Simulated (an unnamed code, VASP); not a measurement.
# Cross-check of MoSeS between VASP and the unnamed code, part 3 of 3

One calculation is typed for both programs; each brings its own data sets. How far apart do they land? The cell is taken from a series of runs on this material, whose earlier steps may have relaxed, scaled, displaced or heated it; both programs get it as it stands.

VASP 6.6.1 and the unnamed code.

So far: The structure; the unnamed code: zone-centre phonons, PBEsol, pair 1; VASP: zone-centre phonons, PBEsol, pair 1; Comparison.

## 5. VASP: zone-centre phonons, PBEsol, pair 2

Level of this step: PBEsol, no spin polarisation; plane waves and PAW (Mo_sv, S, Se) (VASP).

Second derivatives magnify differences that forces hide, and they need a tight electronic threshold.

The input, INCAR:

```
SYSTEM = MoSeS
PREC = Accurate
ENCUT = 500
EDIFF = 1E-08
NELM = 120
ISMEAR = 0
SIGMA = 0.01
LREAL = .FALSE.
ALGO = Normal
GGA = PS
NBANDS = 19
LASPH = .TRUE.
LORBIT = 11
LWAVE = .FALSE.
LCHARG = .FALSE.
ISIF = 2
LDIPOL = .TRUE.
IDIPOL = 3
DIPOL = 0.5 0.5 0.328
LVHAR = .TRUE.
IBRION = 8
GGA_COMPAT = .FALSE.
EFERMI = MIDGAP
NELMDL = -8
KPAR = 2
```

The input, POSCAR:

```
MoSeS
1.0
    3.2671703519      0.0000000000      0.0000000000
   -1.6335851759      2.8294525232      0.0000000000
    0.0000000000      0.0000000000     30.4000000000
Mo S Se
1 1 1
Direct
    0.3333333333      0.6666666667      0.3297290134
    0.6666666667      0.3333333333      0.3791696161
    0.6666666667      0.3333333333      0.2746540020
```

The input, KPOINTS:

```
Automatic mesh
0
Gamma
12 12 1
0 0 0
```

PAW data sets: Mo_sv, S and Se (PBE family, release 64).

Command:

```console
mpirun -np 2 vasp_std
```

Numbers of over 12 decimals in the logs are rounded to 6 here.

Output:

```text
[banner, memory and clock lines left out]
running    2 mpi-ranks, on    1 nodes
[...]
[... a notice as in an earlier step ...]

 LDA part: xc-table for (Slater+PW92), standard interpolation
 POSCAR, INCAR and KPOINTS ok, starting setup
[...]
entering main loop
       N       E                     dE             d eps       ncg     rms          rms(c)
DAV:   1     0.148401559400E+03    0.14840E+03   -0.12447E+04  1026   0.985E+02
DAV:   2    -0.101379444205E+02   -0.15854E+03   -0.15389E+03  1016   0.208E+02
DAV:   3    -0.236393628145E+02   -0.13501E+02   -0.13433E+02  1003   0.564E+01
DAV:   4    -0.237988852831E+02   -0.15952E+00   -0.15908E+00   974   0.688E+00
[...]
DAV:  29    -0.224500808006E+02   -0.79408E-07    0.56188E-10   599   0.656E-05    0.407E-05
DAV:  30    -0.224500808467E+02   -0.46023E-07    0.70602E-10   549   0.477E-05    0.154E-05
DAV:  31    -0.224500808530E+02   -0.63592E-08    0.87883E-10   499   0.297E-05
   1 F= -.22450081E+02 E0= -.22450081E+02  d E =0.000000E+00
[...]
RMM:   9    -0.692945035664E-01   -0.51392E-07    0.14984E-09  5170   0.963E-05    0.319E-05
RMM:  10    -0.692945492747E-01   -0.45708E-07    0.30215E-09  5300   0.590E-05    0.517E-06
RMM:  11    -0.692945591349E-01   -0.98601E-08    0.31052E-09  5476   0.295E-05    0.237E-06
 first order change of Fermi-energy   0.13660E-03
 force on displaced ion       3 direction 1 :  -8.461  -0.000  -0.000
 Linear response progress:
  Degree of freedom:   6/  6
       N       E                     dE             d eps       ncg     rms          rms(c)
RMM:   1    -0.159480362923E+00   -0.15948E+00   -0.10334E-01  1866   0.184E+00
RMM:   2    -0.126219903020E+00    0.33260E-01   -0.19092E-02  1226   0.634E-01    0.315E-01
RMM:   3    -0.122036451380E+00    0.41835E-02   -0.18119E-02  1239   0.401E-01    0.228E-01
RMM:   4    -0.120566339043E+00    0.14701E-02   -0.98381E-04  1124   0.140E-01    0.147E-01
[...]
RMM:  24    -0.121095739936E+00   -0.49822E-07    0.31559E-09  1259   0.248E-05    0.702E-07
RMM:  25    -0.121095770978E+00   -0.31043E-07    0.26220E-09  1259   0.242E-05    0.127E-07
RMM:  26    -0.121095778010E+00   -0.70320E-08    0.33120E-09  1160   0.238E-05    0.785E-08
 first order change of Fermi-energy  -0.78976E+00
 force on displaced ion       3 direction 3 :   0.000  -0.000  -8.907
 Linear response finished
```

Parts of OUTCAR (step 5):

```text
  Total       -1.6402062     -1.6402062      0.0681920     -0.0000000      0.0000000      0.0000000
  in kB       -9.3510691     -9.3510691      0.3887734     -0.0000000      0.0000000      0.0000000
  external PRESSURE =      -6.1044550 kB  Pullay stress =       0.0000000 kB

 POSITION                                       TOTAL-FORCE (eV/Angst)
 -----------------------------------------------------------------------------------
     -0.00000      1.88630     10.02376        -0.000000     -0.000000      0.039980
      1.63359      0.94315     11.52676        -0.000000      0.000000      0.005184
      1.63359      0.94315      8.34948         0.000000     -0.000000     -0.045164
 -----------------------------------------------------------------------------------
    total drift:                                0.000000     -0.000000      0.000065

[... 2 further parts left out ...]
```

## 6. The unnamed code: zone-centre phonons, PBEsol, pair 2

The same cell, functional and mesh now go to the unnamed code, which takes its cutoff from its data sets.

The cell is taken from a series of runs on this material, whose earlier steps may have relaxed, scaled, displaced or heated it; both programs get it as it stands.

The input, input.yaml:

```yaml
crystal:
  lattice:
    - [3.2671703519, 0.0, 0.0]
    - [-1.6335851759, 2.8294525232, 0.0]
    - [0.0, 0.0, 30.4]
  atoms:
    - { symbol: Mo, position: [0.3333333333, 0.6666666667, 0.3297290134] }
    - { symbol: S, position: [0.6666666667, 0.3333333333, 0.3791696161] }
    - { symbol: Se, position: [0.6666666667, 0.3333333333, 0.274654002] }
  periodic: [true, true, false]
kpoints:
  mp_grid: { grid: [12, 12, 1] }
hamiltonian:
  xc: pbesol
  pseudopotentials: { kind: paw, paw: { folder: soft_1 }, xc_functional: pbe }
scf:
  occupations: { method: fixed }
output:
  eigenvalues: true
phonons:
  method: dfpt
```

Command:

```console
dft run input.yaml --threads 4 --pin off --max-ram 16384MiB --backend cpu --events-out ev --progress --plain --runs-dir out
```

Output:

```text
[...]
Crystal: 3 atoms, lattice volume = 281.027 Å³
Basis set: ecut = 420 eV, 5609 PW (Γ), exchange–correlation on 48×48×432 points (8 copies of the dense FFT grid, shifted against one another)
Bands: 22, of which v1, the nominal top of the filled ones, is band 18 counted from 1 (17 counted from 0)
Symmetry: 6 space group operations
k-points: 43 of 144 (irreducible under 2 space group operations, time reversal used)
[...]
k-point 2: bands = [... 14 lower, -8.0955, -7.4221, -6.8107, -5.9000, -3.5583, -3.1621, -3.0534, -2.3718]
  k-point 42: bands = [... 14 lower, -8.8530, -8.5920, -7.2734, -6.2160, -3.7658, -3.2071, -2.7152, -1.3741]
[...]
ASR residual: 5.143e-5 → 0.000e0 eV/Å²; symmetrization residual: 1.151e-5 eV/Å²
  ASR residual per site (eV/Å²): 2.73e-5 5.14e-5 2.41e-5
  Γ frequencies (cm⁻¹): 0.00 0.00 0.00 203.94 203.94 289.45 345.87 345.87 433.48
[...]
[key lines of the parts left out:]
SCF converged after 15 iterations
Free energy (F): -11209.051154 eV
Fermi energy:    -5.610871 eV
```

It took 72 s on 4 threads of Arm Neoverse V1, shared host; peak memory 1.3 GiB.

## 7. Differences

What differs besides the data sets and the points named for the pairs above, as far as they apply: the data sets hold 36 valence electrons in the unnamed code (on its PAW soft_1 files) and 26 in VASP. Total energies have different zeros and are not compared.

Compared:

```
                              quantity  unnamed   VASP  difference
frequency 1 of the sorted lists (cm⁻¹)     0.0  -172.7      +172.7
```

That frequency is where the two lists differ most. Here are all the zone-centre modes by rising frequency (cm⁻¹; imaginary ones negative). Three are rigid translations and should lie at zero:

```
program                                                         modes
 unnamed      0.0, 0.0, 0.0, 203.9, 203.9, 289.4, 345.9, 345.9, 433.5
   VASP  -172.7, -0.1, -0.1, 204.3, 204.3, 311.0, 345.8, 345.8, 463.0
```

Not compared: the zone-centre modes one by one (VASP has an acoustic mode far from zero). Where the cell holds vacuum, a pressure given here is an average over it and none of the material.

## 8. Outcome

| Property | Result |
| --- | --- |
| difference in frequency 1 of the sorted lists (zone-centre phonons, PBEsol, pair 1) | 174 cm⁻¹ |
| difference in frequency 1 of the sorted lists (zone-centre phonons, PBEsol, pair 2) | 173 cm⁻¹ |

In words: The difference in frequency 1 of the sorted lists is 174 cm⁻¹ (zone-centre phonons, PBEsol, pair 1). The data sets hold unlike numbers of valence electrons (36 in the unnamed code and 26 in VASP), so part of the differences may come from the potentials. What causes the difference of the zone-centre phonons, PBEsol, pair 1 pair stays open here. What causes the difference of the zone-centre phonons, PBEsol, pair 2 pair stays open here. How closely two codes agree says nothing of how well the functional describes the real material.

## A fault in the set-up: the dipole correction in a response run

Step 3, named below, is in an earlier part.

The input of VASP's phonon run in step 3 combines linear response (IBRION = 8) with the dipole correction (LDIPOL). VASP doesn't warn of that, but in this version the combination can spoil the modes that move atoms along the normal. The modes show it: a free slab can be moved in any direction at no cost, so three of them must be zero, yet only two lie within 10 cm⁻¹ of zero.

The rerun leaves the dipole correction out. Changes to INCAR:

```diff
-LDIPOL = .TRUE.
-IDIPOL = 3
-DIPOL = 0.5 0.5 0.328
-LVHAR = .TRUE.
-KPAR = 2
+KPAR = 8
```

KPAR shares the k points among the ranks. Before and after:

| run | LDIPOL |
| --- | --- |
| first run | on |
| rerun | off |
| finite displacements | on |

The modes in cm⁻¹, with imaginary ones negative and each column sorted, so that a row need not be the same vibration throughout:

| no. | first run | rerun | finite displacements |
| --- | --- | --- | --- |
| 1 | -173.6 | -0.1 | -0.1 |
| 2 | -0.1 | -0.1 | 0.0 |
| 3 | -0.1 | -0.1 | 0.0 |
| 4 | 203.7 | 203.5 | 203.5 |
| 5 | 206.6 | 206.6 | 206.6 |
| 6 | 310.9 | 290.9 | 290.8 |
| 7 | 345.3 | 344.7 | 344.6 |
| 8 | 351.3 | 351.4 | 351.3 |
| 9 | 465.3 | 435.7 | 435.7 |

Finite displacements (IBRION = 6) are an independent check, and do work with the dipole correction. Row by row, the rerun and that check differ by at most 0.1 cm⁻¹. The first run was on 2 MPI ranks of Intel Xeon 6975P-C (Granite Rapids), shared host. The new runs used another build of VASP 6.6.1, on 8 MPI ranks of AMD EPYC (Zen 3) in a virtual machine, shared host.

Other runs of this study shared this setting, and were rerun too (modes are numbered from the lowest):

| run | quantity | first | rerun |
| --- | --- | --- | --- |
| PBEsol phonon run, first cell vector 3.267 Å (step 5) | mode 1 (cm⁻¹) | -172.7 | -0.1 |
|  | mode 6 (cm⁻¹) | 311.0 | 290.6 |

Row by row, the first run and the rerun differ most at no. 1 (-173.6 against -0.1 cm⁻¹), no. 6 (310.9 against 290.9 cm⁻¹) and no. 9 (465.3 against 435.7 cm⁻¹). The new values replace the first ones. The other numbers above are still those of the first settings.

[Lines on the potential files, build, host, timing and source positions are cut from VASP's logs without a mark.]

[Logs are printed without paths, hosts, clocks, repeated set-up lines and the standing remarks that a program may print on its own settings, such as how far it seeks lower states.]

[Hosts, paths, dates, database ids (printed as entryN), source tags and the programs' standing remarks are cut or masked in the printed files.]

[VASP runs that did not converge can be left out without a line of their own.]
